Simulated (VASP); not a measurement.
# WSe3 (Pm-3m) in VASP: vibrations by perturbation theory with PBEsol

Aim: the vibrations by perturbation theory of WSe3 with PBEsol.

Program: VASP 6.6.1. These are calculated values, not measurements. Logs are shortened: lines on timing, memory, paths and dates and some standing lists are left out, and cuts for length are marked.

## 1. The cell of the first run

The structure is cubic, space group Pm-3m (No. 221). Conventional cell: a = 4.891 Å, b = 4.891 Å, c = 4.891 Å, α = 90.00°, β = 90.00°, γ = 90.00°. W (site symmetry m-3m) has 6 Se at 2.45 Å within 3.2 Å. Se (site symmetry 4/mmm) has 2 W at 2.45 Å within 3.2 Å.

## 2. Vibrations by perturbation theory, PBEsol

File INCAR:

```
SYSTEM = WSe3
PREC = Accurate
ENCUT = 520
EDIFF = 1E-8
ISMEAR = -1
SIGMA = 0.15
LREAL = .False.
LASPH = .True.
NELM = 80
ALGO = Normal
ISIF = 2
LWAVE = .False.
LCHARG = .False.
GGA = PS
IBRION = 8
NSW = 1
```

File KPOINTS:

```
Automatic mesh
0
Gamma
  10 10 10
  0 0 0
```

File POSCAR:

```
WSe3
1.0
    4.8914385629      0.0000000000      0.0000000000
    0.0000000000      4.8914385629      0.0000000000
    0.0000000000      0.0000000000      4.8914385629
W Se
1 3
Direct
    0.0000000000      0.0000000000      0.0000000000
    0.0000000000      0.0000000000      0.5000000000
    0.0000000000      0.5000000000      0.0000000000
    0.5000000000      0.0000000000      0.0000000000
```

Potentials or basis: VASP PAW PBE potentials, release 64 (W_sv, Se).

On the command line:

```sh
$ cat potpaw_PBE.64/W_sv/POTCAR potpaw_PBE.64/Se/POTCAR > POTCAR
$ mpirun -np 1 vasp_std > vasp.out
```

OUTCAR:

```text
SYSTEM = WSe3
   PREC = Accurate
   ENCUT = 520
   EDIFF = 1E-8
   ISMEAR = -1
   LREAL = .False.
   LASPH = .True.
   NELM = 80
   ISIF = 2
   GGA = PS
   IBRION = 8
   NSW = 1

 ion  position               nearest neighbor table
   1  0.000  0.000  0.000-   2 2.45   3 2.45   4 2.45   2 2.45   3 2.45   4 2.45
   2  0.000  0.000  0.500-   1 2.45   1 2.45
   3  0.000  0.500  0.000-   1 2.45   1 2.45
   4  0.500  0.000  0.000-   1 2.45   1 2.45

  LATTYP: Found a simple cubic cell.
 ALAT       =     4.8914385629

  Lattice vectors:

 A1 = (   4.8914385629,   0.0000000000,   0.0000000000)
 A2 = (   0.0000000000,   4.8914385629,   0.0000000000)
 A3 = (   0.0000000000,   0.0000000000,   4.8914385629)

Analysis of symmetry for initial positions (statically):
=====================================================================
 Subroutine PRICEL returns:
 Original cell was already a primitive cell.

 Routine SETGRP: Setting up the symmetry group for a
 simple cubic supercell.

 Subroutine GETGRP returns: Found 48 space group operations
 (whereof 48 operations were pure point group operations)
 out of a pool of 48 trial point group operations.

The static configuration has the point symmetry O_h .

Analysis of symmetry for dynamics (positions and initial velocities):
=====================================================================
 Subroutine PRICEL returns:
 Original cell was already a primitive cell.

 Routine SETGRP: Setting up the symmetry group for a
 simple cubic supercell.

 Subroutine GETGRP returns: Found 48 space group operations
 (whereof 48 operations were pure point group operations)
 out of a pool of 48 trial point group operations.

The dynamic configuration has the point symmetry O_h .

 Subroutine INISYM returns: Found 48 space group operations
 (whereof 48 operations are pure point group operations),
 and found     1 'primitive' translations

----------------------------------------------------------------------------------------

                                     Primitive cell

  volume of cell :     117.0334

  direct lattice vectors                    reciprocal lattice vectors
     4.891438563  0.000000000  0.000000000     0.204438835  0.000000000  0.000000000
     0.000000000  4.891438563  0.000000000     0.000000000  0.204438835  0.000000000
     0.000000000  0.000000000  4.891438563     0.000000000  0.000000000  0.204438835

  length of vectors
     4.891438563  4.891438563  4.891438563     0.204438835  0.204438835  0.204438835

  position of ions in fractional coordinates (direct lattice)
     0.000000000  0.000000000  0.000000000
     0.000000000  0.000000000  0.500000000
     0.000000000  0.500000000  0.000000000
     0.500000000  0.000000000  0.000000000

  ion indices of the primitive-cell ions
   primitive index   ion index
                 1           1
                 2           2
                 3           3
                 4           4

----------------------------------------------------------------------------------------

 KPOINTS: Automatic mesh

[... 114 lines left out ...]
  energy without entropy =      -24.25177616  energy(sigma->0) =      -24.35452082

 E-fermi :   2.4422     XC(G=0):  -8.6346

 val. band max:        2.4359941506   @ k =   0.5000   0.3000   0.3000
 cond. band min:       2.5389978236   @ k =   0.2000   0.2000   0.1000
 fundamental gap:      0.1030036730
 Fermi energy:         2.4421792114

 k-point     1 :       0.0000    0.0000    0.0000
  band No.  band energies     occupation
      1     -72.7281      2.00000
      2     -36.9473      2.00000
      3     -36.9473      2.00000
      4     -36.9473      2.00000
      5     -11.8898      2.00000
      6     -10.3539      2.00000
[... 541 lines left out ...]
     19       3.2497      0.00914
     20       4.0390      0.00005

 [... further k-points ...]

------------------------ aborting loop because EDIFF is reached ----------------------------------------

  FORCE on cell =-STRESS in cart. coord.  units (eV):
  Direction    XX          YY          ZZ          XY          YZ          ZX
  --------------------------------------------------------------------------------------
  -------------------------------------------------------------------------------------
  Total        0.1329905      0.1329905      0.1329905      0.0000000      0.0000000      0.0000000
  in kB        1.8206283      1.8206283      1.8206283      0.0000000      0.0000000      0.0000000
  external PRESSURE =       1.8206283 kB  Pullay stress =       0.0000000 kB

 VOLUME and BASIS-vectors are now :
 -----------------------------------------------------------------------------
  energy-cutoff  :      520.00
  volume of cell :      117.03
      direct lattice vectors                 reciprocal lattice vectors
     4.891438563  0.000000000  0.000000000     0.204438835  0.000000000  0.000000000
     0.000000000  4.891438563  0.000000000     0.000000000  0.204438835  0.000000000
     0.000000000  0.000000000  4.891438563     0.000000000  0.000000000  0.204438835

 POSITION                                       TOTAL-FORCE (eV/Angst)
 -----------------------------------------------------------------------------------
      0.00000      0.00000      0.00000         0.000000      0.000000      0.000000
      0.00000      0.00000      2.44572         0.000000      0.000000      0.000000
      0.00000      2.44572      0.00000         0.000000      0.000000      0.000000
      2.44572      0.00000      0.00000         0.000000      0.000000      0.000000
 -----------------------------------------------------------------------------------
    total drift:                               -0.000000     -0.000000     -0.000000

  FREE ENERGIE OF THE ION-ELECTRON SYSTEM (eV)
  ---------------------------------------------------
  free  energy   TOTEN  =       -24.4572654860 eV

  energy  without entropy=      -24.2517761613  energy(sigma->0) =      -24.35452082

[... ionic steps 2 to 3 ...]

--------------------------------------- Ionic step        4  -------------------------------------------

------------------------ aborting loop because EDIFF is reached ----------------------------------------
[... 7 lines left out ...]
[... ionic steps 8 to 8 ...]

--------------------------------------- Ionic step        9  -------------------------------------------

 Free energy of the ion-electron system (eV)
  ---------------------------------------------------
  ---------------------------------------------------
  free energy    TOTEN  =        -0.09305867 eV

  energy without entropy =       -0.09305855

------------------------ aborting loop because EDIFF is reached ----------------------------------------

 INTERNAL STRAIN TENSOR  FOR ION    2  DIRECTION 3   (eV/Angst):
 -----------------------------------------------------------------------------
    -0.02849  0.00000 -0.00000
     0.00000 -0.02849  0.00000
    -0.00000  0.00000  0.02657

 INTERNAL STRAIN TENSOR FOR ION    4 for displacements in x,y,z  (eV/Angst):
          X           Y           Z          XY          YZ          ZX
  --------------------------------------------------------------------------------
  x     0.00000     0.00000     0.00000     0.00000     0.00000     0.00000
  y     0.00000     0.00000     0.00000     0.00000     0.00000     0.00000
  z     0.00000     0.00000     0.00000     0.00000     0.00000     0.00000

 SECOND DERIVATIVES (NOT SYMMETRIZED)
 ------------------------------------
               1X          1Y          1Z          2X          2Y          2Z          3X          3Y          3Z          4X          4Y          4Z
  1X    -3.593835    0.000000    0.000000   -2.027032   -0.000000   -0.000000   -2.027032    0.000000   -0.000000    7.647900   -0.000000   -0.000000
  1Y     0.000000   -3.593835   -0.000000   -0.000000   -2.027032    0.000000   -0.000000    7.647900   -0.000000    0.000000   -2.027032    0.000000
  1Z     0.000000    0.000000   -3.593835    0.000000    0.000000    7.647900   -0.000000   -0.000000   -2.027032   -0.000000   -0.000000   -2.027032
  2X    -2.028511    0.000000    0.000000   -0.868232    0.000000    0.000000   -0.353159    0.000000    0.000000    3.249902    0.000000    0.000000
  2Y     0.000000   -2.028511    0.000000    0.000000   -0.868232    0.000000    0.000000    3.249902    0.000000    0.000000   -0.353159    0.000000
  2Z    -0.000000    0.000000    7.652690   -0.000000   -0.000000  -14.150518   -0.000000    0.000000    3.248914    0.000000    0.000000    3.248914
  3X    -2.028511    0.000000    0.000000   -0.353159    0.000000    0.000000   -0.868232    0.000000    0.000000    3.249902    0.000000    0.000000
  3Y     0.000000    7.652690   -0.000000    0.000000    3.248914    0.000000    0.000000  -14.150518   -0.000000    0.000000    3.248914   -0.000000
  3Z     0.000000    0.000000   -2.028511    0.000000    0.000000    3.249902    0.000000    0.000000   -0.868232    0.000000    0.000000   -0.353159
  4X     7.652690   -0.000000    0.000000    3.248914   -0.000000    0.000000    3.248914   -0.000000    0.000000  -14.150518   -0.000000   -0.000000
  4Y     0.000000   -2.028511    0.000000    0.000000   -0.353159    0.000000    0.000000    3.249902    0.000000    0.000000   -0.868232    0.000000
  4Z     0.000000    0.000000   -2.028511    0.000000    0.000000    3.249902    0.000000    0.000000   -0.353159    0.000000    0.000000   -0.868232

 Eigenvectors and eigenvalues of the dynamical matrix
 ----------------------------------------------------

   1 f  =    7.342791 THz    46.136119 2PiTHz  244.929159 cm-1    30.367332 meV
             X         Y         Z           dx          dy          dz
      0.000000  0.000000  0.000000    -0.183744   -0.261122    0.000000
      0.000000  0.000000  2.445719    -0.119126   -0.169292    0.000000
      0.000000  2.445719  0.000000    -0.119126    0.737105    0.000000
      2.445719  0.000000  0.000000     0.518680   -0.169292    0.000000
[... 71 lines left out ...]
  12 f/i=    1.248757 THz     7.846169 2PiTHz   41.654037 cm-1     5.164440 meV
             X         Y         Z           dx          dy          dz
      0.000000  0.000000  0.000000    -0.009266   -0.004142    0.679022
      0.000000  0.000000  2.445719     0.007082    0.003166    0.002152
      0.000000  2.445719  0.000000     0.007082   -0.000013   -0.518990
      2.445719  0.000000  0.000000    -0.000029    0.003166   -0.518990

--------------------------------------------------------------------------------------------------------

 ELASTIC MODULI CONTR FROM IONIC RELAXATION (kBar)
 Direction    XX          YY          ZZ          XY          YZ          ZX
 --------------------------------------------------------------------------------
 XX           0.0000      0.0000      0.0000      0.0000      0.0000      0.0000
 YY           0.0000      0.0000      0.0000      0.0000      0.0000      0.0000
 ZZ           0.0000      0.0000      0.0000      0.0000      0.0000      0.0000
 XY           0.0000      0.0000      0.0000      0.0000      0.0000      0.0000
 YZ           0.0000      0.0000      0.0000      0.0000      0.0000      0.0000
 ZX           0.0000      0.0000      0.0000      0.0000      0.0000      0.0000
 --------------------------------------------------------------------------------
```

Wall time 17 min (1 thread of AMD EPYC 9R45 (Zen 5), shared host); peak memory 1 GiB.

Results:

```yaml
Highest_phonon_frequency_at_Γ_LO-TO_splitting_left_out: 245 cm⁻¹
Most_unstable_mode: 42i cm⁻¹
```

Phonon frequencies in cm⁻¹ (negative: imaginary):
```
              q point                             frequencies
(0.000, 0.000, 0.000)  -42 -42 -42 0 0 0 42 42 42 245 245 245
```

Caveat: some modes are imaginary; the PAW data sets were made with another functional, which shifts forces and pressure a little; spin-orbit coupling is left out, which moves the levels of the heavy elements.

Checking the settings:

There is a warning in the output of the VASP run above:

```
Your highest band is occupied at some k-points! Unless you are
performing a calculation for an insulator or semiconductor, without
unoccupied bands, you have included TOO FEW BANDS!! Please increase
the parameter NBANDS in file INCAR to ensure that the highest band
is unoccupied at all k-points. It is always recommended to include
a few unoccupied bands to accelerate the convergence of
molecular-dynamics runs (even for insulators or semiconductors),
since the presence of unoccupied bands improves wavefunction
prediction and helps to suppress 'band-crossings'.
```

With 20 bands the highest one wasn't always empty. A run without an empty band can't tell whether further states should be occupied, and if they should, its results are off.

The run was repeated with this line in the INCAR, all else as before:

```
NBANDS = 28
```

The warning no longer appears.

|  | first run | second run |
| --- | --- | --- |
| lowest mode of the calculated cell (cm⁻¹) | -42 | -42 |
| highest mode of the calculated cell (cm⁻¹) | 245 | 245 |

A negative frequency stands for an imaginary one. Here the values hardly move, which could only be known by checking.

Both runs used VASP 6.6.1, the later one in a build with local bug fixes. The second took 47 min on one core of an Intel Xeon Platinum 8375C, on a shared host.
